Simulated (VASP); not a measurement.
**BeOs3: convergence with the SCF solver and smearing**

A convergence test on BeOs3: the SCF solver and smearing. The atoms are off their equilibrium sites, so that forces can be compared too. The series runs use PBEsol, on a cell relaxed with PBE. The SCF solver tried: ALGO = Normal; ALGO = Fast; ALGO = VeryFast; ALGO = All; ALGO = Damped; AMIX = 0.1, BMIX = 0.01; AMIX = 0.8; IMIX = 1, AMIX = 0.2. The smearing tried: ISMEAR = -1, SIGMA = 0.01; ISMEAR = -1, SIGMA = 0.05; ISMEAR = -1, SIGMA = 0.1; ISMEAR = -1, SIGMA = 0.2; ISMEAR = -1, SIGMA = 0.5; ISMEAR = 1, SIGMA = 0.01; ISMEAR = 1, SIGMA = 0.05; ISMEAR = 1, SIGMA = 0.1; ISMEAR = 1, SIGMA = 0.2; ISMEAR = 1, SIGMA = 0.5; ISMEAR = -5. The cell is invented: it takes the structure of a Materials Project entry for MgRh3 (space group 44 there), with all of its atoms replaced by other elements, volume scaled by an estimate. It may not be a known or stable phase.

Main program and level: VASP 6.6.1; PBE; plane waves and PAW (Os, Be), in the first sound run; inputs show where later runs differ.

Most raw output is cut from this account.

The structure was built from a prototype and need not be the compound's stable phase.

## 1. The structure

Before any relaxation, the start is as follows. Symmetry: Imm2, No. 44, orthorhombic system. The conventional cell has a = 2.604 Å, b = 8.227 Å, c = 4.451 Å, α = 90.00°, β = 90.00°, γ = 90.00°. Nearest to Os lie 3 Be at 2.50 to 2.58 Å and 9 Os at 2.52 to 2.60 Å. Nearest to Os lie 8 Os at 2.52 to 2.60 Å and 4 Be at 2.53 to 2.63 Å. Nearest to Be lie 10 Os at 2.50 to 2.63 Å and 2 Be at 2.60 Å. It derives from MgRh3. It takes the structure of a Materials Project entry for MgRh3 (space group 44 there), with all of its atoms replaced by other elements, volume scaled by an estimate. Farther neighbours are not listed.

As a file:

```cif
data_structure
_symmetry_space_group_name_H-M 'P 1'
_symmetry_Int_Tables_number 1
_cell_length_a 4.8548
_cell_length_b 4.8548
_cell_length_c 4.8548
_cell_angle_alpha 148.892
_cell_angle_beta 64.161
_cell_angle_gamma 125.426
_cell_volume 47.67
loop_
_atom_site_label
_atom_site_type_symbol
_atom_site_fract_x
_atom_site_fract_y
_atom_site_fract_z
_atom_site_occupancy
Os1 Os 0.74057 0.99453 0.74604 1
Os2 Os 0.24848 0.99453 0.25396 1
Os3 Os 0.67850 0.67850 0.00000 1
Be4 Be 0.16578 0.66578 0.50000 1
```

## 2. Relaxation of the start cell

Properties are meant for the cell that this level of theory prefers, so cell and atoms are relaxed first (ISIF = 3) until forces and stress are small; EDIFFG sets the threshold. PBE, the usual starting point, adds the gradient of the density.

Contents of INCAR:

```
SYSTEM = BeOs3
PREC = Accurate
ENCUT = 400
EDIFF = 1E-06
NELM = 100
ISMEAR = -1
SIGMA = 0.05
LREAL = .FALSE.
ALGO = Normal
GGA = PE
LORBIT = 11
LWAVE = .FALSE.
LCHARG = .FALSE.
KPAR = 2
IBRION = 2
NSW = 60
ISIF = 3
EDIFFG = -0.01
```

Contents of POSCAR:

```
BeOs3
1.0
   -1.3017810000      4.1134900000      2.2256720000
    1.3017810000     -4.1134900000      2.2256720000
    1.3017810000      4.1134900000     -2.2256720000
Os Be
3 1
Direct
    0.7405709800      0.9945265800      0.7460444000
    0.2484821800      0.9945265800      0.2539556000
    0.6785007300      0.6785007300      0.0000000000
    0.1657841000      0.6657841000      0.5000000000
```

Contents of KPOINTS:

```
Automatic mesh
0
Gamma
8 8 8
0 0 0
```

Potentials, in the order of the species: Os and Be (PBE family, release 64).

On the command line:

```bash
> mpirun -np 2 vasp_std
```

Elapsed: 5.5 min, on 2 MPI ranks of AMD EPYC 9R14 (Zen 4), shared host; peak memory 0.42 GiB; 11 min of CPU time.

After so large a change of volume the plane waves of the start cell no longer fit, so the final stress carries a basis-set error. The run keeps the 4 symmetry operations of its start, so it cannot find a distortion of lower symmetry.

Step by step (22 of 26):

| step | energy less that of the first step (eV) | largest force (eV/Å) | pressure (GPa) | volume (Å³) |
| --- | --- | --- | --- | --- |
| 1 | 0.0000 | 0.6776 | 50.05 | 47.67 |
| 2 | 4.6912 | 0.9028 | -49.15 | 78.22 |
| 3 | -0.8268 | 0.5426 | -6.41 | 54.68 |
| 5 | -0.8477 | 0.5080 | -0.28 | 53.62 |
| 6 | -0.8686 | 0.2096 | 0.29 | 53.58 |
| 7 | -0.8691 | 0.2119 | 0.43 | 53.57 |
| 8 | -0.8787 | 0.2166 | -0.65 | 53.80 |
| 9 | -0.8799 | 0.3181 | -1.14 | 53.92 |
| 11 | -0.8852 | 0.3175 | 1.63 | 53.51 |
| 12 | -0.8902 | 0.2402 | 1.23 | 53.60 |
| 13 | -0.8964 | 0.2016 | 0.15 | 53.87 |
| 14 | -0.9006 | 0.1175 | -0.24 | 54.00 |
| 15 | -0.9015 | 0.0881 | -0.50 | 54.09 |
| 16 | -0.9020 | 0.0819 | 0.61 | 53.92 |
| 18 | -0.9026 | 0.0668 | 0.11 | 54.00 |
| 19 | -0.9027 | 0.0469 | -0.24 | 54.06 |
| 20 | -0.9027 | 0.0524 | -0.15 | 54.04 |
| 21 | -0.9032 | 0.0388 | -0.12 | 54.04 |
| 22 | -0.9035 | 0.0262 | -0.06 | 54.02 |
| 24 | -0.9036 | 0.0171 | 0.09 | 53.99 |
| 25 | -0.9036 | 0.0143 | 0.15 | 53.99 |
| 26 | -0.9036 | 0.0084 | -0.02 | 54.02 |

| conventional cell, symmetrised | before | after | change |
| --- | --- | --- | --- |
| a (Å) | 2.604 | 2.731 | +4.9 % |
| b (Å) | 8.227 | 8.700 | +5.7 % |
| c (Å) | 4.451 | 4.546 | +2.1 % |
| volume (Å³/atom) | 11.92 | 13.50 | +13.3 % |

The atoms that moved most (Å, as changes of fractional coordinates times the final cell):

| atom | dx | dy | dz | length |
| --- | --- | --- | --- | --- |
| Os2 | 0.000 | 0.105 | 0.032 | 0.110 |
| Os1 | 0.000 | -0.105 | 0.032 | 0.110 |
| Be4 | 0.000 | 0.000 | -0.085 | 0.085 |
| Os3 | 0.000 | 0.000 | 0.021 | 0.021 |

Final coordinates:

```xyz
4
Lattice="-1.3657 4.3500 2.2731 1.3657 -4.3500 2.2731 1.3657 4.3500 -2.2731" Properties=species:S:1:pos:R:3 pbc="T T T"
Os    1.3657    2.0359    2.2806
Os    1.3657   -2.0359    2.2806
Os    0.0000    0.0000    3.1053
Be    1.3657    0.0000    0.6682
```

This step gave:

| Item | Value |
| --- | --- |
| electrons | 26 |
| bands | 17 |
| irreducible k-points | 95 |
| symmetry operations | 4 |
| free energy (TOTEN) | -36.78 eV |
| energy at zero smearing | -36.76 eV |
| Fermi energy | 7.819 eV |
| pressure | -0.02353 GPa |
| metallic, judged on the points sampled | yes |
| SCF cycles over all ionic steps | 173 |

It ends with a largest force of 0.008 eV/Å and a pressure of -0.02 GPa.

## 3. Second relaxation

A relaxation keeps the plane waves of the cell it began with, so it is repeated from the new cell, on a basis made for it.

INCAR is that of step 2.

Contents of POSCAR:

```
BeOs3
1.0
   -1.3656917466      4.3500070663      2.2731206670
    1.3656917466     -4.3500070663      2.2731206670
    1.3656917466      4.3500070663     -2.2731206670
Os Be
3 1
Direct
    0.7356668091      0.0016502438      0.7340165652
    0.2676336786      0.0016502438      0.2659834348
    0.6830547435      0.6830547435      0.0000000000
    0.1469827588      0.6469827588      0.5000000000
```

KPOINTS is that of step 2.

On the command line:

```bash
> mpirun -np 2 vasp_std
```

Wall time 2.2 min (2 MPI ranks); peak memory 0.43 GiB; 4.3 min of CPU time.

Little changed from the start: no atom moved by 0.005 Å and no cell edge by 0.1 %.

Numbers from this step:

| Quantity | Value |
| --- | --- |
| free energy (TOTEN) | -36.79 eV |
| energy at zero smearing | -36.78 eV |
| Fermi energy | 7.805 eV |
| pressure | -0.01559 GPa |
| SCF cycles over all ionic steps | 40 |

It ends with a largest force of 0.004 eV/Å and a pressure of -0.02 GPa. The volume moved by only 0.11 %, so the volume is settled.

## 4. SCF solver: ALGO = Normal

This step: PBEsol; plane waves and PAW (Os, Be); invented cell (VASP 6.6.1).

All solvers should reach one answer; they differ in cycles and robustness. PBEsol restores the gradient expansion of exchange and is tuned for the cells of solids.

Edit INCAR of step 3 so:

```diff
@@ -9,3 +9,3 @@
 ALGO = Normal
-GGA = PE
+GGA = PS
 LORBIT = 11
@@ -14,5 +14,2 @@
 KPAR = 2
-IBRION = 2
-NSW = 60
-ISIF = 3
-EDIFFG = -0.01
+ISIF = 2
```

Contents of POSCAR:

```
BeOs3
1.0
   -1.3664569133      4.3516864410      2.2734699165
    1.3664569133     -4.3516864410      2.2734699165
    1.3664569133      4.3516864410     -2.2734699165
Os Be
3 1
Direct
    0.7281230000      0.0025310000      0.7418340000
    0.2645100000     -0.0014330000      0.2696020000
    0.6890260000      0.6871380000     -0.0003980000
    0.1554780000      0.6490780000      0.4984420000
```

Contents of KPOINTS:

```
Automatic mesh
0
Gamma
5 8 7
0 0 0
```

The structure was displaced a little from the last result, to break its symmetry.

On the command line:

```bash
> mpirun -np 2 vasp_std
```

Run time: 72 s. Hardware: 2 MPI ranks; peak memory 0.46 GiB.

The k-mesh is coarse for a metal. The PAW data sets were made with PBE, which is usual practice but a small mismatch for other functionals.

This step gave:

| Quantity | Value |
| --- | --- |
| SCF cycles | 15 |
| irreducible k-points | 141 |
| symmetry operations | 1 |
| free energy (TOTEN) | -39.89 eV |
| energy at zero smearing | -39.88 eV |
| Fermi energy | 7.661 eV |
| pressure | -8.367 GPa |

The series starts at -9.9694 eV an atom and -8.37 GPa, after 15 cycles in 72 s.

## 5. SCF solver: ALGO = Fast

Edit INCAR of step 4 so:

```diff
@@ -8,3 +8,3 @@
 LREAL = .FALSE.
-ALGO = Normal
+ALGO = Fast
 GGA = PS
```

POSCAR is that of step 4.

KPOINTS is that of step 4.

On the command line:

```bash
> mpirun -np 2 vasp_std
```

The job ended after 92 s (2 MPI ranks; peak memory 0.47 GiB; 3 min of CPU time).

Against the first of the series the energy stays within 0.01 meV an atom; the pressure moves by -0.03 GPa, after 19 cycles in 92 s.

## 6. SCF solver: ALGO = VeryFast

Edit INCAR of step 5 so:

```diff
@@ -8,3 +8,3 @@
 LREAL = .FALSE.
-ALGO = Fast
+ALGO = VeryFast
 GGA = PS
```

POSCAR is that of step 5.

KPOINTS is that of step 5.

On the command line:

```bash
> mpirun -np 2 vasp_std
```

It took 1.8 min on 2 MPI ranks; peak memory 0.46 GiB.

Against the first of the series the energy stays within 0.01 meV an atom; the pressure moves by +0.01 GPa, after 22 cycles in 1.8 min.

## 7. SCF solver: ALGO = All

Edit INCAR of step 6 so:

```diff
@@ -8,3 +8,3 @@
 LREAL = .FALSE.
-ALGO = VeryFast
+ALGO = All
 GGA = PS
```

POSCAR is that of step 6.

KPOINTS is that of step 6.

On the command line:

```bash
> mpirun -np 2 vasp_std
```

The job ended after 1.7 min (2 MPI ranks; peak memory 0.61 GiB; 3.3 min of CPU time).

Against the first of the series the energy stays within 0.01 meV an atom; the pressure moves by -0.01 GPa, after 23 cycles in 1.7 min.

## 8. SCF solver: ALGO = Damped

Edit INCAR of step 7 so:

```diff
@@ -8,3 +8,3 @@
 LREAL = .FALSE.
-ALGO = All
+ALGO = Damped
 GGA = PS
```

POSCAR is that of step 7.

KPOINTS is that of step 7.

On the command line:

```bash
> mpirun -np 2 vasp_std
```

The job ended after 4.8 min (2 MPI ranks; peak memory 0.62 GiB).

The electronic loop ended without reaching EDIFF, so its numbers are not used.

## 9. SCF solver: AMIX = 0.1, BMIX = 0.01

Edit INCAR of step 8 so:

```diff
@@ -8,3 +8,3 @@
 LREAL = .FALSE.
-ALGO = Damped
+ALGO = Normal
 GGA = PS
@@ -15 +15,3 @@
 ISIF = 2
+AMIX = 0.1
+BMIX = 0.01
```

POSCAR is that of step 8.

KPOINTS is that of step 8.

On the command line:

```bash
> mpirun -np 2 vasp_std
```

Wall time 96 s (2 MPI ranks); peak memory 0.45 GiB; 3.1 min of CPU time.

Against the first of the series the energy stays within 0.01 meV an atom; the pressure moves by -0.01 GPa, after 19 cycles in 96 s.

## 10. SCF solver: AMIX = 0.8

Edit INCAR of step 9 so:

```diff
@@ -15,3 +15,2 @@
 ISIF = 2
-AMIX = 0.1
-BMIX = 0.01
+AMIX = 0.8
```

POSCAR is that of step 9.

KPOINTS is that of step 9.

On the command line:

```bash
> mpirun -np 2 vasp_std
```

Wall time 81 s (2 MPI ranks); peak memory 0.45 GiB; 2.7 min of CPU time.

Against the first of the series the energy stays within 0.01 meV an atom and the pressure within 0.01 GPa, after 16 cycles in 81 s.

## 11. SCF solver: IMIX = 1, AMIX = 0.2

Edit INCAR of step 10 so:

```diff
@@ -15,2 +15,3 @@
 ISIF = 2
-AMIX = 0.8
+IMIX = 1
+AMIX = 0.2
```

POSCAR is that of step 10.

KPOINTS is that of step 10.

On the command line:

```bash
> mpirun -np 2 vasp_std
```

It took 2.2 min on 2 MPI ranks; peak memory 0.44 GiB; 4.4 min of CPU time.

Against the first of the series the energy stays within 0.01 meV an atom; the pressure moves by -0.02 GPa, after 32 cycles in 2.2 min.

## 12. The SCF solver series as a table

This step: convergence of PBEsol results with the solver; plane waves and PAW; invented cell (VASP 6.6.1).

No new run; the numbers come from the runs before.

Differences are taken from the run with ALGO = Normal. Results of the series, by row:

| setting | status | energy less the reference (meV/atom) | pressure (GPa) | largest force difference (meV/Å) | SCF cycles | wall time (s) |
| --- | --- | --- | --- | --- | --- | --- |
| ALGO = Normal | converged | 0 | -8.367 | 0 | 15 | 72 |
| ALGO = Fast | converged | -1.72e-4 | -8.392 | 0.099 | 19 | 92 |
| ALGO = VeryFast | converged | 1.05e-4 | -8.356 | 0.173 | 22 | 105 |
| ALGO = All | converged | 8.50e-5 | -8.372 | 1.099 | 23 | 100 |
| ALGO = Damped | not_converged | - | - | - | - | 287.1 |
| AMIX = 0.1, BMIX = 0.01 | converged | -1.72e-4 | -8.378 | 0.117 | 19 | 96 |
| AMIX = 0.8 | converged | -4.50e-5 | -8.37 | 0.224 | 16 | 81 |
| IMIX = 1, AMIX = 0.2 | converged | -3.25e-5 | -8.385 | 0.259 | 32 | 134 |

## 13. Smearing: ISMEAR = -1, SIGMA = 0.01

This step: PBEsol; plane waves and PAW (Os, Be); invented cell (VASP 6.6.1).

Smearing steadies the sum over the Fermi surface at the price of an entropy term.

Edit INCAR of step 11 so:

```diff
@@ -6,3 +6,3 @@
 ISMEAR = -1
-SIGMA = 0.05
+SIGMA = 0.01
 LREAL = .FALSE.
@@ -15,3 +15 @@
 ISIF = 2
-IMIX = 1
-AMIX = 0.2
```

POSCAR is that of step 11.

KPOINTS is that of step 11.

On the command line:

```bash
> mpirun -np 2 vasp_std
```

Wall time 71 s (2 MPI ranks); peak memory 0.46 GiB; 2.3 min of CPU time.

Numbers from this step:

```
SCF cycles          : 15
free energy (TOTEN) : -39.88 eV
Fermi energy        : 7.647 eV
pressure            : -8.407 GPa
```

The series starts at -9.9693 eV an atom and -8.41 GPa, after 15 cycles in 71 s. The entropy term T·S comes to 0.26 meV an atom in size.

## 14. Smearing: ISMEAR = -1, SIGMA = 0.05

Edit INCAR of step 13 so:

```diff
@@ -6,3 +6,3 @@
 ISMEAR = -1
-SIGMA = 0.01
+SIGMA = 0.05
 LREAL = .FALSE.
```

POSCAR is that of step 13.

KPOINTS is that of step 13.

On the command line:

```bash
> mpirun -np 2 vasp_std
```

Elapsed: 70 s, on 2 MPI ranks; peak memory 0.45 GiB; 2.3 min of CPU time.

Against the run before the energy at zero width moves by -0.07 meV an atom and the pressure by +0.04 GPa, after 15 cycles in 70 s. The entropy term T·S comes to 5.43 meV an atom in size.

## 15. Smearing: ISMEAR = -1, SIGMA = 0.1

Edit INCAR of step 14 so:

```diff
@@ -6,3 +6,3 @@
 ISMEAR = -1
-SIGMA = 0.05
+SIGMA = 0.1
 LREAL = .FALSE.
```

POSCAR is that of step 14.

KPOINTS is that of step 14.

On the command line:

```bash
> mpirun -np 2 vasp_std
```

Wall time 72 s (2 MPI ranks); peak memory 0.46 GiB.

Against the run before the energy at zero width moves by +0.25 meV an atom and the pressure by +0.15 GPa, after 15 cycles in 72 s. The entropy term T·S comes to 22.63 meV an atom in size.

## 16. Smearing: ISMEAR = -1, SIGMA = 0.2

Edit INCAR of step 15 so:

```diff
@@ -6,3 +6,3 @@
 ISMEAR = -1
-SIGMA = 0.1
+SIGMA = 0.2
 LREAL = .FALSE.
```

POSCAR is that of step 15.

KPOINTS is that of step 15.

On the command line:

```bash
> mpirun -np 2 vasp_std
```

Run time: 72 s. Hardware: 2 MPI ranks; peak memory 0.46 GiB; 2.4 min of CPU time.

Against the run before the energy at zero width moves by +0.99 meV an atom and the pressure by +0.62 GPa, after 15 cycles in 72 s. The entropy term T·S comes to 94.16 meV an atom in size.

## 17. Smearing: ISMEAR = -1, SIGMA = 0.5

Edit INCAR of step 16 so:

```diff
@@ -6,3 +6,3 @@
 ISMEAR = -1
-SIGMA = 0.2
+SIGMA = 0.5
 LREAL = .FALSE.
```

POSCAR is that of step 16.

KPOINTS is that of step 16.

On the command line:

```bash
> mpirun -np 2 vasp_std
```

The job ended after 75 s (2 MPI ranks; peak memory 0.46 GiB; 2.5 min of CPU time).

The run converged; its settings lie outside those of the reference runs, so its numbers are set aside.

So wide a smearing puts electrons into the highest band computed.

The two runs compared:

| quantity | this run | sound run | difference |
| --- | --- | --- | --- |
| SCF cycles | 16 | 15 | 1 |
| free energy (TOTEN) (eV) | -41.070 | -39.878 | -1.19 |
| energy at zero smearing (eV) | -39.865 | -39.877 | 0.0124 |
| Fermi energy (eV) | 7.8039 | 7.6471 | 0.157 |
| pressure (GPa) | -3.3407 | -8.4070 | 5.07 |

One result that differs is the pressure, -3.34 GPa against -8.41 GPa.

## Rerun: too few bands and LASPH was left off

The log of the single point in step 17 has this warning:

```text
 -----------------------------------------------------------------------------
|                                                                             |
|           W    W    AA    RRRRR   N    N  II  N    N   GGGG   !!!           |
|           W    W   A  A   R    R  NN   N  II  NN   N  G    G  !!!           |
|           W    W  A    A  R    R  N N  N  II  N N  N  G       !!!           |
|           W WW W  AAAAAA  RRRRR   N  N N  II  N  N N  G  GGG   !            |
|           WW  WW  A    A  R   R   N   NN  II  N   NN  G    G                |
|           W    W  A    A  R    R  N    N  II  N    N   GGGG   !!!           |
|                                                                             |
|     Your highest band is occupied at some k-points! Unless you are          |
|     performing a calculation for an insulator or semiconductor, without     |
|     unoccupied bands, you have included TOO FEW BANDS!! Please increase     |
|     the parameter NBANDS in file INCAR to ensure that the highest band      |
|     is unoccupied at all k-points. It is always recommended to include      |
|     a few unoccupied bands to accelerate the convergence of                 |
|     molecular-dynamics runs (even for insulators or semiconductors),        |
|     since the presence of unoccupied bands improves wavefunction            |
|     prediction and helps to suppress 'band-crossings'.                      |
|                                                                             |
 -----------------------------------------------------------------------------
```

With 17 bands, the top one holds electrons at some k points. With no empty band above it, the run can't tell whether further states should hold some too. If they should, the Fermi level and all that follows from it are off.

The input of the same run doesn't set LASPH, which is off by default. Inside the PAW spheres, exchange and correlation then miss part of what the density's non-spherical shape contributes. That usually matters most for d and f shells, such as those of Os, and VASP doesn't warn of it.

The rerun has more bands and turns LASPH on. Changes to INCAR:

```diff
+NBANDS = 40
+LASPH = .TRUE.
```

Started by `mpirun -np 2 vasp_std`, it ends with:

```text
DAV:  12    -0.410726126124E+02    0.84749E-06   -0.53015E-05 14360   0.392E-02    0.111E-01
DAV:  13    -0.410726025023E+02    0.10110E-04   -0.24708E-05 14312   0.234E-02    0.251E-02
DAV:  14    -0.410726016082E+02    0.89410E-06   -0.26315E-06 12200   0.759E-03
   1 F= -.41072602E+02 E0= -.39860991E+02  d E =-.242322E+01
```

The runs side by side:

| run | bands | LASPH | pressure (GPa) | wall time |
| --- | --- | --- | --- | --- |
| first run | 17 | off | -3.34 | 75 s |
| the same again | 17 | off | -3.34 | 66 s |
| test | 32 | on | -3.29 | 1.8 min |
| rerun | 40 | on | -3.28 | 1.7 min |

The last two rows agree within 0.01 GPa, so these results are converged in these settings to about that. The warning on the bands is gone from the rerun's log. The first run was on 2 MPI ranks of AMD EPYC 9R14 (Zen 4), shared host. The new runs used another build of VASP 6.6.1, on 2 MPI ranks of AMD EPYC (Zen 3) in a virtual machine, shared host.

The pressure goes from -3.34 to -3.28 GPa. The other numbers above are still those of the first settings.

(Part 1 of 2 ends here.)

[Lines on the potential files, build, host, timing and source positions are cut from VASP's logs without a mark.]

[Logs are printed without paths, hosts, clocks, repeated set-up lines and the standing remarks that a program may print on its own settings, such as how far it seeks lower states.]

[Hosts, paths, dates, database ids (printed as entryN), source tags and the programs' standing remarks are cut or masked in the printed files.]

[In band tables of VASP the shares of atoms and orbitals are scaled to a sum of 1 inside the atoms' spheres.]
